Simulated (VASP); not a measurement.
# Mesh, vacuum, cutoff and functional for Mo(110), part 3 of 6

Wanted: the error that each setting leaves in the work function or ionisation potential of Mo(110).

VASP 6.6.1, plane waves and PAW; the level of theory is named at each step.

So far, highest filled level below the vacuum (eV): step 2 (the base run) 4.81; step 3 (another mesh, mesh points along a 3, k-mesh 3×3×1) 5.12.

## (7) Another vacuum, vacuum width 5

Level of this step: PBEsol; plane waves and PAW (Mo) (VASP).

Too little vacuum lets the faces of neighbouring images overlap, and too much only costs plane waves.

Contents of INCAR:

```
SYSTEM = Mo
PREC = Normal
ENCUT = 350
EDIFF = 1E-06
NELM = 120
ISMEAR = 1
SIGMA = 0.1
LREAL = .FALSE.
ALGO = Normal
GGA = PS
NBANDS = 28
LORBIT = 11
LWAVE = .FALSE.
LCHARG = .FALSE.
KPAR = 4
IDIPOL = 3
LDIPOL = .TRUE.
DIPOL = 0.5 0.5 0.5
LVHAR = .TRUE.
LVACPOTAV = .TRUE.
```

Contents of POSCAR:

```
Mo
1.0
    2.2273863607     -1.5750000000      0.0000000000
    2.2273863607      1.5750000000      0.0000000000
    0.0000000000      0.0000000000     18.3643181644
Mo
7
Direct
    0.0000000000      0.0000000000      0.1361335595
    0.5000000000      0.5000000000      0.2574223730
    0.0000000000      0.0000000000      0.3787111865
    0.5000000000      0.5000000000      0.5000000000
    0.0000000000      0.0000000000      0.6212888135
    0.5000000000      0.5000000000      0.7425776270
    0.0000000000      0.0000000000      0.8638664405
```

Contents of KPOINTS:

```
Automatic mesh
0
Gamma
10 10 1
0 0 0
```

Potentials, in the order of the species: Mo (PBE family, release 64).

Started as:

```sh
mpirun -np 4 vasp_std
```

The log of the run:

```text
[... set-up lines as in an earlier step ...]
 entering main loop
       N       E                     dE             d eps       ncg     rms          rms(c)
DAV:   1     0.115046399149E+03    0.11505E+03   -0.14726E+04  1736   0.958E+02
DAV:   2    -0.664914685294E+02   -0.18154E+03   -0.17253E+03  1996   0.240E+02
DAV:   3    -0.853131149097E+02   -0.18822E+02   -0.18064E+02  2768   0.547E+01
DAV:   4    -0.860629238168E+02   -0.74981E+00   -0.71904E+00  2576   0.113E+01
DAV:   5    -0.861098352933E+02   -0.46911E-01   -0.42004E-01  2696   0.206E+00    0.371E+01
DAV:   6    -0.952605951769E+02   -0.91508E+01   -0.10703E+02  3100   0.389E+01    0.257E+01
DAV:   7    -0.100542881972E+03   -0.52823E+01   -0.46483E+02  3340   0.729E+01    0.280E+01
DAV:   8    -0.830573368583E+02    0.17486E+02   -0.21119E+02  3024   0.535E+01    0.156E+01
DAV:   9    -0.797161957968E+02    0.33411E+01   -0.66455E+01  2992   0.307E+01    0.574E+00
DAV:  10    -0.799796015197E+02   -0.26341E+00   -0.53518E+00  2688   0.943E+00    0.466E+00
DAV:  11    -0.799475352069E+02    0.32066E-01   -0.43428E-01  2748   0.283E+00    0.424E+00
DAV:  12    -0.798632389246E+02    0.84296E-01   -0.24085E-01  2792   0.213E+00    0.332E+00
DAV:  13    -0.798084911800E+02    0.54748E-01   -0.18462E-01  2448   0.202E+00    0.175E+00
DAV:  14    -0.797705649516E+02    0.37926E-01   -0.65436E-02  2816   0.117E+00    0.988E-01
DAV:  15    -0.797679130594E+02    0.26519E-02   -0.29359E-02  2304   0.818E-01    0.636E-01
DAV:  16    -0.797562895569E+02    0.11624E-01   -0.61739E-02  2848   0.103E+00    0.229E-01
DAV:  17    -0.797567502563E+02   -0.46070E-03   -0.30404E-03  2300   0.302E-01    0.201E-01
DAV:  18    -0.797563263766E+02    0.42388E-03   -0.10083E-03  2396   0.151E-01    0.780E-02
DAV:  19    -0.797562938151E+02    0.32561E-04   -0.14465E-04  2548   0.593E-02    0.314E-02
DAV:  20    -0.797562895635E+02    0.42516E-05   -0.39450E-05  2796   0.305E-02    0.958E-03
DAV:  21    -0.797562865081E+02    0.30554E-05    0.42751E-06  2388   0.124E-02    0.316E-03
DAV:  22    -0.797562849691E+02    0.15390E-05    0.12591E-05  1264   0.431E-03    0.241E-03
DAV:  23    -0.797562833836E+02    0.15855E-05    0.14618E-05  1244   0.208E-03    0.122E-03
DAV:  24    -0.797562814533E+02    0.19303E-05    0.18245E-05  1236   0.194E-03    0.572E-04
DAV:  25    -0.797562794483E+02    0.20050E-05    0.19638E-05  1224   0.122E-03    0.193E-04
DAV:  26    -0.797562770895E+02    0.23588E-05    0.23021E-05  1196   0.889E-04    0.254E-04
DAV:  27    -0.797562742867E+02    0.28028E-05    0.27388E-05  1192   0.748E-04    0.608E-04
DAV:  28    -0.797562717418E+02    0.25450E-05    0.24946E-05  1188   0.817E-04    0.501E-04
DAV:  29    -0.797562689281E+02    0.28137E-05    0.27667E-05  1192   0.396E-04    0.488E-04
DAV:  30    -0.797562661010E+02    0.28271E-05    0.27849E-05  1160   0.300E-04    0.464E-04
[...]
DAV:  37    -0.797562477082E+02    0.24481E-05    0.24277E-05  1096   0.181E-04    0.923E-04
DAV:  38    -0.797562453623E+02    0.23459E-05    0.23349E-05  1092   0.361E-06    0.101E-03
DAV:  39    -0.797562431878E+02    0.21745E-05    0.21667E-05  1084  -0.275E-05    0.108E-03
DAV:  40    -0.797562410828E+02    0.21050E-05    0.20998E-05  1084   0.372E-05    0.119E-03
DAV:  41    -0.797562391279E+02    0.19550E-05    0.19512E-05  1084   0.146E-05    0.128E-03
DAV:  42    -0.797562373244E+02    0.18035E-05    0.17985E-05  1080  -0.388E-06    0.131E-03
DAV:  43    -0.797562354920E+02    0.18324E-05    0.18257E-05  1076   0.369E-05    0.130E-03
DAV:  44    -0.797562339551E+02    0.15369E-05    0.15347E-05  1080   0.327E-07    0.133E-03
DAV:  45    -0.797562327020E+02    0.12531E-05    0.12523E-05  1080  -0.200E-05    0.136E-03
DAV:  46    -0.797562314998E+02    0.12023E-05    0.12013E-05  1072  -0.337E-05    0.139E-03
DAV:  47    -0.797562303747E+02    0.11251E-05    0.11250E-05  1068  -0.160E-05    0.140E-03
DAV:  48    -0.797562293804E+02    0.99427E-06    0.99462E-06  1048  -0.116E-05
 -----------------------------------------------------------------------------
|                                                                             |
|           W    W    AA    RRRRR   N    N  II  N    N   GGGG   !!!           |
|           W    W   A  A   R    R  NN   N  II  NN   N  G    G  !!!           |
|           W    W  A    A  R    R  N N  N  II  N N  N  G       !!!           |
|           W WW W  AAAAAA  RRRRR   N  N N  II  N  N N  G  GGG   !            |
|           WW  WW  A    A  R   R   N   NN  II  N   NN  G    G                |
|           W    W  A    A  R    R  N    N  II  N    N   GGGG   !!!           |
|                                                                             |
|     The minimum charge density times volume of the cell along the axis      |
|     of the dipole correction is larger 1E-1, which could mean that your     |
|     workfunction is not accurate as there is no field free region in        |
|     your cell. Please consider either increasing the size of your cell      |
|     along the dipole correction (vacuum dimension) or perhaps               |
|     increasing the precision of your calculation.                           |
|                                                                             |
 -----------------------------------------------------------------------------

 [... a notice as in an earlier step ...]

 [... a notice as in an earlier step ...]

   1 F= -.79756229E+02 E0= -.79755856E+02  d E =-.111909E-02
 -----------------------------------------------------------------------------
|                                                                             |
|           W    W    AA    RRRRR   N    N  II  N    N   GGGG   !!!           |
|           W    W   A  A   R    R  NN   N  II  NN   N  G    G  !!!           |
|           W    W  A    A  R    R  N N  N  II  N N  N  G       !!!           |
|           W WW W  AAAAAA  RRRRR   N  N N  II  N  N N  G  GGG   !            |
|           WW  WW  A    A  R   R   N   NN  II  N   NN  G    G                |
|           W    W  A    A  R    R  N    N  II  N    N   GGGG   !!!           |
|                                                                             |
|     The minimum charge density times volume of the cell along the axis      |
|     of the dipole correction is larger 1E-1, which could mean that your     |
|     workfunction is not accurate as there is no field free region in        |
|     your cell. Please consider either increasing the size of your cell      |
|     along the dipole correction (vacuum dimension) or perhaps               |
|     increasing the precision of your calculation.                           |
|                                                                             |
 -----------------------------------------------------------------------------

 [... a notice as in an earlier step ...]
```

Wall time 32 s (4 MPI ranks of AMD EPYC 7R43, shared host); peak memory 0.67 GiB.

OUTCAR, selected parts (step 7):

```text
   ENCUT  =  350.0 eV  25.72 Ry    5.07 a.u.   4.16  4.16 28.01*2*pi/ulx,y,z

   NELECT =      42.0000    total number of electrons

 E-fermi :   5.0529

 k-point     1 :       0.0000    0.0000    0.0000
  band No.  band energies     occupation
    ...
     17       3.6159      2.00000
     18       3.7295      2.00000
     19       3.7449      2.00000
     20       3.8323      2.00000
     21       4.3734      2.00000
     22       5.2341     -0.02796
     23       5.3383     -0.00041
     24       5.3536     -0.00018
     25       6.1286     -0.00000
     26       6.1751     -0.00000
    ...

  Total      -10.2910556     -9.4405526     -8.3559495      0.0000000      0.0000000      0.0000000
  in kB     -127.9645245   -117.3889124   -103.9023742      0.0000000      0.0000000      0.0000000
  external PRESSURE =    -116.4186037 kB  Pullay stress =       0.0000000 kB

 POSITION                                       TOTAL-FORCE (eV/Angst)
 -----------------------------------------------------------------------------------
      0.00000      0.00000      2.50000        -0.000000      0.000000      0.772789
      2.22739      0.00000      4.72739         0.000000      0.000000     -0.629538
      0.00000      0.00000      6.95477         0.000000      0.000000     -0.039520
      2.22739      0.00000      9.18216         0.000000      0.000000     -0.000000
      0.00000      0.00000     11.40955         0.000000      0.000000      0.039520
      2.22739      0.00000     13.63693         0.000000      0.000000      0.629538
      0.00000      0.00000     15.86432        -0.000000      0.000000     -0.772789
 -----------------------------------------------------------------------------------
    total drift:                                0.000000      0.000000     -0.000000

  FREE ENERGIE OF THE ION-ELECTRON SYSTEM (eV)
  ---------------------------------------------------
  free  energy   TOTEN  =       -79.7562293804 eV

  energy  without entropy=      -79.7551102947  energy(sigma->0) =      -79.75585635

[... 3 parts as in an earlier step ...]

[... 14 further parts left out ...]
```

Numbers from this step:

```
electronic cycles       : 48
free energy (TOTEN)     : -79.7562 eV
energy at zero smearing : -79.7559 eV
Fermi energy            : 5.053 eV
```

Force by atom:

| atom | x (eV/Å) | y (eV/Å) | z (eV/Å) | size |
| --- | --- | --- | --- | --- |
| Mo1 | 0.000 | 0.000 | 0.773 | 0.773 |
| Mo2 | 0.000 | 0.000 | -0.630 | 0.630 |
| Mo3 | 0.000 | 0.000 | -0.040 | 0.040 |
| Mo4 | 0.000 | 0.000 | 0.000 | 0.000 |
| Mo5 | 0.000 | 0.000 | 0.040 | 0.040 |
| Mo6 | 0.000 | 0.000 | 0.630 | 0.630 |
| Mo7 | 0.000 | 0.000 | -0.773 | 0.773 |

The program warns that the highest band is occupied in this run, so too few bands may distort its numbers.

The program found no flat vacuum in this gap and printed no vacuum level, so no level below the vacuum can be given.

(Continued.)

[Lines on the potential files, build, host, timing and source positions are cut from VASP's logs without a mark.]

[Logs are printed without paths, hosts, clocks, repeated set-up lines and the standing remarks that a program may print on its own settings, such as how far it seeks lower states.]

[Hosts, paths, dates, database ids (printed as entryN), source tags and the programs' standing remarks are cut or masked in the printed files.]

[Runs that stopped without an error message from VASP are left out.]

[In band tables of VASP the shares of atoms and orbitals are scaled to a sum of 1 inside the atoms' spheres.]
